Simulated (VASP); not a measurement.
Set up this calculation in VASP 6.6.1, as the native input.

- Task: G0W0 quasiparticle levels
- Functional: PBE
- Potentials or basis: VASP PAW PBE potentials, release 64 (Ba_sv_GW, Te_GW)
- Cutoff: 450 eV
- k mesh: 6 × 6 × 6
- Occupations: gaussian, width 0.01 eV
- Spin: no spin polarisation
- GW scheme: G0W0
- GW iterations: 1
- Cutoff of the response function: 80
- Frequency points: 50
- Empty bands: 125
- Further INCAR settings: ALGO = EVGW0; EDIFF = 1e-08; NBANDS = 133

Crystal: BaTe.

```
Ba Te
1.0
     4.26247    0.00000    0.00000
     0.00000    4.26247    0.00000
     0.00000    0.00000    4.26247
Ba Te
1 1
Direct
  0.00000 0.00000 0.00000
  0.50000 0.50000 0.50000
```

The cell comes from a database or a generator and needn't be the stable form of this composition.

The input as run:

POSCAR

```
BaTe
1.0
    4.2624660000      0.0000000000      0.0000000000
    0.0000000000      4.2624660000      0.0000000000
    0.0000000000      0.0000000000      4.2624660000
Ba Te
1 1
Direct
    0.0000000000      0.0000000000      0.0000000000
    0.5000000000      0.5000000000      0.5000000000
```

INCAR.step1

```
SYSTEM = BaTe
PREC = Accurate
ENCUT = 450
EDIFF = 1E-8
ISMEAR = 0
SIGMA = 0.01
LREAL = .FALSE.
LASPH = .TRUE.
NELM = 60
ALGO = Fast
LWAVE = .TRUE.
LCHARG = .FALSE.
GGA = PE
```

INCAR.step2

```
SYSTEM = BaTe
PREC = Accurate
ENCUT = 450
EDIFF = 1E-8
ISMEAR = 0
SIGMA = 0.01
LREAL = .FALSE.
LASPH = .TRUE.
NELM = 1
ALGO = Exact
LWAVE = .TRUE.
LCHARG = .FALSE.
GGA = PE
NBANDS = 133
LOPTICS = .TRUE.
ISTART = 1
```

INCAR.step3

```
SYSTEM = BaTe
PREC = Accurate
ENCUT = 450
EDIFF = 1E-8
ISMEAR = 0
SIGMA = 0.01
LREAL = .FALSE.
LASPH = .TRUE.
ALGO = EVGW0
LWAVE = .FALSE.
LCHARG = .FALSE.
GGA = PE
NELMGW = 1
NBANDS = 133
ENCUTGW = 80
NOMEGA = 50
PRECFOCK = Fast
ISTART = 1
NBANDSGW = 16
```

KPOINTS

```
Automatic mesh
0
G
  6 6 6
  0 0 0
```

Potentials or basis: VASP PAW PBE potentials, release 64 (Ba_sv_GW, Te_GW).

Run with:

```bash
$ cat potpaw_PBE.64/Ba_sv_GW/POTCAR potpaw_PBE.64/Te_GW/POTCAR > POTCAR
$ cp INCAR.step1 INCAR
$ mpirun -np 1 vasp_std > vasp.out
$ cp INCAR.step2 INCAR
$ mpirun -np 1 vasp_std > vasp.out
$ cp INCAR.step3 INCAR
$ mpirun -np 1 vasp_std > vasp.out
```

It gave:

| Quantity | Value |
| --- | --- |
| Band gap on the k mesh, mean-field level | 0.88 eV, indirect (least direct gap 1.07 eV) |
| Quasiparticle gap | 1.62 eV |
| Least direct quasiparticle gap | 1.82 eV |

Caveat: screening cutoff and mesh are small and nothing is extrapolated, so the quasiparticle values aren't converged; spin-orbit coupling is left out, which moves the levels of the heavy elements.

Wall time 54 min on 1 thread of AMD EPYC 7R43 64-Core Processor (Zen 3) (shared host), peak memory 1.4 GiB.

Checking the settings:

There is a warning in the output of the VASP run above:

```
Automatic setting of frequency mesh for GW failed. Frequency mesh
properly not suitable for determining QP energies. Consider
increasing number of kpoints.
```

The frequency grid, with NOMEGA = 50 and OMEGAMAX left to VASP, is too coarse for a Kohn–Sham gap of 0.88 eV. The warning speaks of k-points, but it appears when OMEGAMAX/NOMEGA is more than about half the Kohn–Sham gap, and a denser frequency grid ends it on the same k mesh.

So the calculation was run again with these lines in the INCAR, and nothing else changed:

```
NOMEGA = 96
OMEGAMAX = 30
```

The warning no longer appears. A third run, with NOMEGA = 192, tests whether that is enough.

|  | first run | second run | third run |
| --- | --- | --- | --- |
| quasiparticle gap (eV) | 1.62 | 1.59 | 1.57 |
| least direct quasiparticle gap (eV) | 1.82 | 1.79 | 1.76 |

Here the coarse grid did little harm: the three values of the gap lie within 0.05 eV, and those of the direct gap within 0.06 eV. That could only be known by checking. The k mesh, the bands and the response cutoff are unchanged, so this says nothing about their convergence.

All runs used VASP 6.6.1, the later ones in a build with local bug fixes that don't change this comparison. The second took 26 min on one core of an Intel Xeon Platinum 8375C, on a shared host.
